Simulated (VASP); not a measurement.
# Eu3Si (Pm-3m) in VASP: single point with PBEsol

Aim: the single point of Eu3Si with PBEsol.

Everything below comes from runs of VASP 6.6.1. Logs are shortened: lines on timing, memory, paths and dates and some standing lists are left out, and cuts for length are marked.

### 1 The cell of the first run

It takes space group Pm-3m (No. 221, cubic). The conventional cell has a = 4.775 Å, b = 4.775 Å, c = 4.775 Å, α = 90.00°, β = 90.00°, γ = 90.00°. Within 4.4 Å of Eu (site symmetry 4/mmm) lie 8 Eu at 3.38 Å and 4 Si at 3.38 Å. Si (site symmetry m-3m) has 12 Eu at 3.38 Å within 4.4 Å.

### 2 Single point, PBEsol, collinear spin, ferromagnetic start (27.23 Å³/atom)

The input, INCAR:

```
SYSTEM = Eu3Si
  PREC = Accurate
  ENCUT = 520
  EDIFF = 1E-7
  ISMEAR = 0
  SIGMA = 0.05
  LREAL = .False.
  LASPH = .True.
  NELM = 150
  ALGO = Normal
  ISIF = 2
  LWAVE = .False.
  LCHARG = .False.
  ISPIN = 2
  MAGMOM = 7.65 7.65 7.65 0
  LORBIT = 11
  LMAXMIX = 6
  GGA = PS
  NBANDS = 40
```

The input, KPOINTS:

```
Automatic mesh
0
Gamma
  6 6 6
  0 0 0
```

The input, POSCAR:

```
Eu3Si
1.0
    4.7754454554      0.0000000000      0.0000000000
    0.0000000000      4.7754454554      0.0000000000
    0.0000000000      0.0000000000      4.7754454554
Eu Si
3 1
Direct
    0.0000000000      0.5000000000      0.5000000000
    0.5000000000      0.5000000000      0.0000000000
    0.5000000000      0.0000000000      0.5000000000
    0.0000000000      0.0000000000      0.0000000000
```

Potentials or basis: VASP PAW PBE potentials, release 64 (Eu, Si).

Started as:

```bash
> cat potpaw_PBE.64/Eu/POTCAR potpaw_PBE.64/Si/POTCAR > POTCAR
> mpirun -np 1 vasp_std > vasp.out
```

OUTCAR:

```text
SYSTEM = Eu3Si
   PREC = Accurate
   ENCUT = 520
   EDIFF = 1E-7
   ISMEAR = 0
   LREAL = .False.
   LASPH = .True.
   NELM = 150
   ISIF = 2
   ISPIN = 2
   LORBIT = 11
   GGA = PS

 ion  position               nearest neighbor table
   1  0.000  0.500  0.500-   2 3.38   3 3.38   2 3.38   3 3.38   2 3.38   3 3.38   2 3.38   3 3.38

   2  0.500  0.500  0.000-   1 3.38   3 3.38   1 3.38   3 3.38   3 3.38   3 3.38   1 3.38   1 3.38

   3  0.500  0.000  0.500-   1 3.38   2 3.38   2 3.38   1 3.38   2 3.38   2 3.38   1 3.38   1 3.38

   4  0.000  0.000  0.000-

  LATTYP: Found a simple cubic cell.
 ALAT       =     4.7754454554

  Lattice vectors:

 A1 = (   4.7754454554,   0.0000000000,   0.0000000000)
 A2 = (   0.0000000000,   4.7754454554,   0.0000000000)
 A3 = (   0.0000000000,   0.0000000000,   4.7754454554)

Analysis of symmetry for initial positions (statically):
=====================================================================
 Subroutine PRICEL returns:
 Original cell was already a primitive cell.

 Routine SETGRP: Setting up the symmetry group for a
 simple cubic supercell.

 Subroutine GETGRP returns: Found 48 space group operations
 (whereof 48 operations were pure point group operations)
 out of a pool of 48 trial point group operations.

The static configuration has the point symmetry O_h .

Analysis of symmetry for dynamics (positions and initial velocities):
=====================================================================
 Subroutine PRICEL returns:
 Original cell was already a primitive cell.

 Routine SETGRP: Setting up the symmetry group for a
 simple cubic supercell.

 Subroutine GETGRP returns: Found 48 space group operations
 (whereof 48 operations were pure point group operations)
 out of a pool of 48 trial point group operations.

The dynamic configuration has the point symmetry O_h .

Analysis of structural, dynamic, and magnetic symmetry:
=====================================================================
 Subroutine PRICEL returns:
 Original cell was already a primitive cell.

 Routine SETGRP: Setting up the symmetry group for a
 simple cubic supercell.

 Subroutine GETGRP returns: Found 48 space group operations
 (whereof 48 operations were pure point group operations)
 out of a pool of 48 trial point group operations.

The overall configuration has the point symmetry O_h .

 Subroutine INISYM returns: Found 48 space group operations
 (whereof 48 operations are pure point group operations),
 and found     1 'primitive' translations

----------------------------------------------------------------------------------------

                                     Primitive cell

  volume of cell :     108.9035

  direct lattice vectors                    reciprocal lattice vectors
     4.775445455  0.000000000  0.000000000     0.209404549  0.000000000  0.000000000
     0.000000000  4.775445455  0.000000000     0.000000000  0.209404549  0.000000000
     0.000000000  0.000000000  4.775445455     0.000000000  0.000000000  0.209404549

  length of vectors
     4.775445455  4.775445455  4.775445455     0.209404549  0.209404549  0.209404549

  position of ions in fractional coordinates (direct lattice)
     0.000000000  0.500000000  0.500000000
     0.500000000  0.500000000  0.000000000
     0.500000000  0.000000000  0.500000000
     0.000000000  0.000000000  0.000000000

  ion indices of the primitive-cell ions
   primitive index   ion index
                 1           1
                 2           2
                 3           3
                 4           4

----------------------------------------------------------------------------------------

 KPOINTS: Automatic mesh

Automatic generation of k-mesh.
 Grid dimensions read from file:
 generate k-points for:    6    6    6

 Generating k-lattice:

  Cartesian coordinates                     Fractional coordinates (reciprocal lattice)
     0.034900758  0.000000000  0.000000000     0.166666667  0.000000000  0.000000000
     0.000000000  0.034900758  0.000000000     0.000000000  0.166666667  0.000000000
     0.000000000  0.000000000  0.034900758     0.000000000  0.000000000  0.166666667

  Length of vectors
     0.034900758  0.034900758  0.034900758

  Shift w.r.t. Gamma in fractional coordinates (k-lattice)
     0.000000000  0.000000000  0.000000000

 Subroutine IBZKPT returns following result:
 ===========================================

 Found     20 irreducible k-points:

 Following reciprocal coordinates:
            Coordinates               Weight
  0.000000  0.000000  0.000000      1.000000
  0.166667  0.000000  0.000000      6.000000
  0.333333  0.000000  0.000000      6.000000
  0.500000  0.000000  0.000000      3.000000
  0.166667  0.166667  0.000000     12.000000
  0.333333  0.166667  0.000000     24.000000
[... 12 lines left out ...]
  0.500000  0.500000  0.333333      6.000000
  0.500000  0.500000  0.500000      1.000000
   k-points           NKPTS =     20   k-points in BZ     NKDIM =     20   number of bands    NBANDS=     40
   number of dos      NEDOS =    301   number of ions     NIONS =      4
   total plane-waves  NPLWV =  46656
   dimension x,y,z NGX =    36 NGY =   36 NGZ =   36
   dimension x,y,z NGXF=    72 NGYF=   72 NGZF=   72
   ions per type =               3   1
   NGX,Y,Z   is equivalent  to a cutoff of  12.53, 12.53, 12.53 a.u.
   NGXF,Y,Z  is equivalent  to a cutoff of  25.07, 25.07, 25.07 a.u.
 SYSTEM =  Eu3Si
   PREC   = accura    normal or accurate (medium, high low for compatibility)
   ISTART =      0    job   : 0-new  1-cont  2-samecut
   ICHARG =      2    charge: 1-file 2-atom 10-const
   ISPIN  =      2    spin polarized calculation?
   LNONCOLLINEAR =      F non collinear calculations
   LSORBIT =      F    spin-orbit coupling
   LASPH  =      T    aspherical Exc in radial PAW
   ENCUT  =  520.0 eV  38.22 Ry    6.18 a.u.   8.88  8.88  8.88*2*pi/ulx,y,z
   NELM   =    150;   NELMIN=  2; NELMDL= -5     # of ELM steps
   EDIFF  = 0.1E-06   stopping-criterion for ELM
   LREAL  =      F    real-space projection
   EDIFFG = 0.1E-05   stopping-criterion for IOM
   NSW    =      0    number of steps for IOM
   IBRION =     -1    ionic relax: 0-MD 1-quasi-New 2-CG
   NFREE  =      0    steps in history (QN), initial steepest desc. (CG)
   ISIF   =      2    stress and relaxation
   ISYM   =      2    0-nonsym 1-usesym 2-fastsym
   POTIM  = 0.5000    time-step for ionic-motion
   TEBEG  =    0.0;   TEEND  =   0.0 temperature during run
   PSTRESS=    0.0 pullay stress
   NELECT =      55.0000    total number of electrons
   NUPDOWN=      -1.0000    fix difference up-down
   EMIN   =  10.00;   EMAX   =-10.00  energy-range for DOS
   EFERMI =   0.00;   METHOD = LEGACY
   ISMEAR =     0;   SIGMA  =   0.05  broadening in eV -4-tet -1-fermi 0-gaus
   EFERMI_NEDOS =   21; number of points for ismear=-14 and -15
   IALGO  =     38    algorithm
   IMIX   =      4    mixing-type and parameters
     AMIX     =   0.40;   BMIX     =  1.00
     AMIX_MAG =   1.60;   BMIX_MAG =  1.00
  volume/ion in A,a.u.               =      27.23       183.73
  Fermi-wavevector in a.u.,A,eV,Ry     =   1.303713  2.463659 23.125365  1.699666
  Thomas-Fermi vector in A             =   2.434696
   LORBIT       =     11    0 simple, 1 ext, 2 COOP (PROOUT), +10 PAW based schemes
   GGA     = PS    functional components
   LHFCALC =     F    Hartree Fock is set to
   AEXX    =    0.0000 exact exchange contribution
   IVDW    =     0    specifies the selected vdW correction
   LEPSILON=     F    determine dielectric tensor
   LRPA    =     F    only Hartree local field effects (RPA)
 spin polarized calculation
 Gauss-broadening in eV      SIGMA  =   0.05
  energy-cutoff  :      520.00
  volume of cell :      108.90
 maximum number of plane-waves:      3016
 NGX is ok and might be reduce to    36
   NGX = 17   NGY = 17   NGZ = 17

 number of electron      54.9999988 magnetization      21.5724949

 Free energy of the ion-electron system (eV)
  ---------------------------------------------------
  ext. energy  EPLUGINS =         0.00000000
  ---------------------------------------------------
  free energy    TOTEN  =       -42.14113825 eV

  energy without entropy =      -42.13754483  energy(sigma->0) =      -42.13934154

 E-fermi :   3.7673     XC(G=0): -10.3829

 val. band max:        3.7663308576   @ k =   0.1667   0.1667   0.1667
 cond. band min:       3.7786048429   @ k =   0.1667   0.0000   0.0000
 fundamental gap:      0.0122739852
 Fermi energy:         3.7673089064

 spin component 1

 k-point     1 :       0.0000    0.0000    0.0000
  band No.  band energies     occupation
      1     -37.7134      1.00000
      2     -37.5136      1.00000
      3     -37.5136      1.00000
      4     -16.9738      1.00000
      5     -16.9738      1.00000
      6     -16.9738      1.00000
[... 31 lines left out ...]
     38       3.4760      1.00000
     39       3.4760      1.00000

 k-point     2 :       0.1667    0.0000    0.0000
  band No.  band energies     occupation
      1     -37.7017      1.00000
      2     -37.5255      1.00000
      3     -37.5135      1.00000
      4     -16.9353      1.00000
      5     -16.9353      1.00000
      6     -16.9158      1.00000
[... 745 lines left out ...]
     38       3.5972      1.00000
     39       3.7513      0.67418

 k-point    20 :       0.5000    0.5000    0.5000
  band No.  band energies     occupation
      1     -37.5789      1.00000
      2     -37.5789      1.00000
      3     -37.5789      1.00000
      4     -17.4090      1.00000
      5     -16.8379      1.00000
      6     -16.8379      1.00000
[... 31 lines left out ...]
     38       3.6596      0.99884
     39       3.6596      0.99884
 Fermi energy:         3.7673089064

 spin component 2

 k-point     1 :       0.0000    0.0000    0.0000
  band No.  band energies     occupation
      1     -34.6476      1.00000
      2     -34.4085      1.00000
      3     -34.4085      1.00000
      4     -14.7432      1.00000
      5     -14.7432      1.00000
      6     -14.7432      1.00000
[... 31 lines left out ...]
     38       8.1772      0.00000
     39       8.2850      0.00000

 k-point     2 :       0.1667    0.0000    0.0000
  band No.  band energies     occupation
      1     -34.6336      1.00000
      2     -34.4228      1.00000
      3     -34.4083      1.00000
      4     -14.6991      1.00000
      5     -14.6991      1.00000
      6     -14.6805      1.00000
[... 745 lines left out ...]
     38       8.1773      0.00000
     39       8.1801      0.00000

 k-point    20 :       0.5000    0.5000    0.5000
  band No.  band energies     occupation
      1     -34.4864      1.00000
      2     -34.4864      1.00000
      3     -34.4864      1.00000
      4     -15.2239      1.00000
      5     -14.6254      1.00000
      6     -14.6254      1.00000
[... 31 lines left out ...]
     38       8.1763      0.00000
     39       8.1821      0.00000
 [bands above 39 left out]

------------------------ aborting loop because EDIFF is reached ----------------------------------------

  FORCE on cell =-STRESS in cart. coord.  units (eV):
  Direction    XX          YY          ZZ          XY          YZ          ZX
  --------------------------------------------------------------------------------------
  -------------------------------------------------------------------------------------
  Total       -1.0576044     -1.0576044     -1.0576044      0.0000000     -0.0000000      0.0000000
  in kB      -15.5593753    -15.5593753    -15.5593753      0.0000000     -0.0000000      0.0000000
  external PRESSURE =     -15.5593753 kB  Pullay stress =       0.0000000 kB

 VOLUME and BASIS-vectors are now :
 -----------------------------------------------------------------------------
  energy-cutoff  :      520.00
  volume of cell :      108.90
      direct lattice vectors                 reciprocal lattice vectors
     4.775445455  0.000000000  0.000000000     0.209404549  0.000000000  0.000000000
     0.000000000  4.775445455  0.000000000     0.000000000  0.209404549  0.000000000
     0.000000000  0.000000000  4.775445455     0.000000000  0.000000000  0.209404549

 POSITION                                       TOTAL-FORCE (eV/Angst)
 -----------------------------------------------------------------------------------
      0.00000      2.38772      2.38772         0.000000      0.000000      0.000000
      2.38772      2.38772      0.00000         0.000000      0.000000      0.000000
      2.38772      0.00000      2.38772         0.000000      0.000000      0.000000
      0.00000      0.00000      0.00000         0.000000      0.000000      0.000000
 -----------------------------------------------------------------------------------
    total drift:                                0.000000      0.000000      0.000000

  FREE ENERGIE OF THE ION-ELECTRON SYSTEM (eV)
  ---------------------------------------------------
  free  energy   TOTEN  =       -42.1411382511 eV

  energy  without entropy=      -42.1375448342  energy(sigma->0) =      -42.13934154

 total charge

# of ion       s       p       d       f       tot
--------------------------------------------------
    1        2.072   5.674   0.488   6.554  14.788
    2        2.072   5.674   0.488   6.554  14.788
    3        2.072   5.674   0.488   6.554  14.788
    4        0.761   0.813   0.000   0.000   1.573
--------------------------------------------------
tot          6.978  17.834   1.464  19.663  45.938

 magnetization (x)

# of ion       s       p       d       f       tot
--------------------------------------------------
    1        0.011  -0.081   0.214   6.534   6.678
    2        0.011  -0.081   0.214   6.534   6.678
    3        0.011  -0.081   0.214   6.534   6.678
    4       -0.020  -0.082   0.000   0.000  -0.102
--------------------------------------------------
tot          0.013  -0.326   0.641  19.602  19.931
```

Run time: 3.6 min. Hardware: 1 thread of Intel Xeon 6975P-C (Granite Rapids), shared host; peak memory 0.33 GiB.

Results:

```yaml
Free_energy: -42.1411 eV
Pressure: -1.6 GPa
Net_moment: 21.57 μB per cell
Site_moments: Eu +6.68; Si -0.10 μB
Valence_electrons_inside_the_program's_atomic_spheres: Eu 14.79; Si 1.57
```

Levels at points of the mesh, in eV from the Fermi level:
Spin up:
```
           k point  band 35  band 36  band 37  band 38  band 39  band 40
(0.00, 0.00, 0.00)    -0.36    -0.32    -0.32    -0.29    -0.29    -0.29
(0.50, 0.00, 0.00)    -0.37    -0.32    -0.24    -0.24     0.19     0.79
(0.50, 0.50, 0.00)    -0.32    -0.30    -0.28    -0.06     0.61     0.63
(0.50, 0.50, 0.50)    -0.30    -0.30    -0.26    -0.11    -0.11    -0.11
```
Spin down:
```csv
k point,band 15,band 16,band 17,band 18,band 19,band 20
"(0.00, 0.00, 0.00)",-0.29,-0.29,0.16,0.16,0.16,0.40
"(0.50, 0.00, 0.00)",-0.90,-0.90,-0.58,1.03,1.41,2.42
"(0.50, 0.50, 0.00)",-1.92,-1.48,0.88,1.34,1.34,2.04
"(0.50, 0.50, 0.50)",-0.57,-0.57,-0.42,-0.42,-0.42,2.97
```

Caveat: the highest band isn't always empty, so the run may have too few bands; the PAW data sets were made with another functional, which shifts forces and pressure a little; spin-orbit coupling is left out, which moves the levels of the heavy elements; semilocal functionals describe open f shells poorly, which spoils levels, moments and volumes.

A closer look at the VASP input:

The output of the VASP run above holds a warning:

```
Your highest band is occupied at some k-points! Unless you are
performing a calculation for an insulator or semiconductor, without
unoccupied bands, you have included TOO FEW BANDS!! Please increase
the parameter NBANDS in file INCAR to ensure that the highest band
is unoccupied at all k-points. It is always recommended to include
a few unoccupied bands to accelerate the convergence of
molecular-dynamics runs (even for insulators or semiconductors),
since the presence of unoccupied bands improves wavefunction
prediction and helps to suppress 'band-crossings'.
```

With 40 bands the highest one wasn't always empty. A run without an empty band can't tell whether further states should be occupied, and if they should, its results are off.

So the calculation was run again with this line in the INCAR, and nothing else changed:

```
NBANDS = 56
```

The warning no longer appears.

|  | first run | second run |
| --- | --- | --- |
| energy per atom, σ → 0 (eV) | -10.5348 | -10.5348 |
| pressure (GPa) | -1.56 | -1.53 |
| size of the cell's net moment (μB) | 21.57 | 21.57 |

Here the values hardly move, which could only be known by checking.

Both runs used VASP 6.6.1, the later one in a build with local bug fixes. The second took 5.2 min on one core of an Intel Xeon 6975P-C, on a shared host.
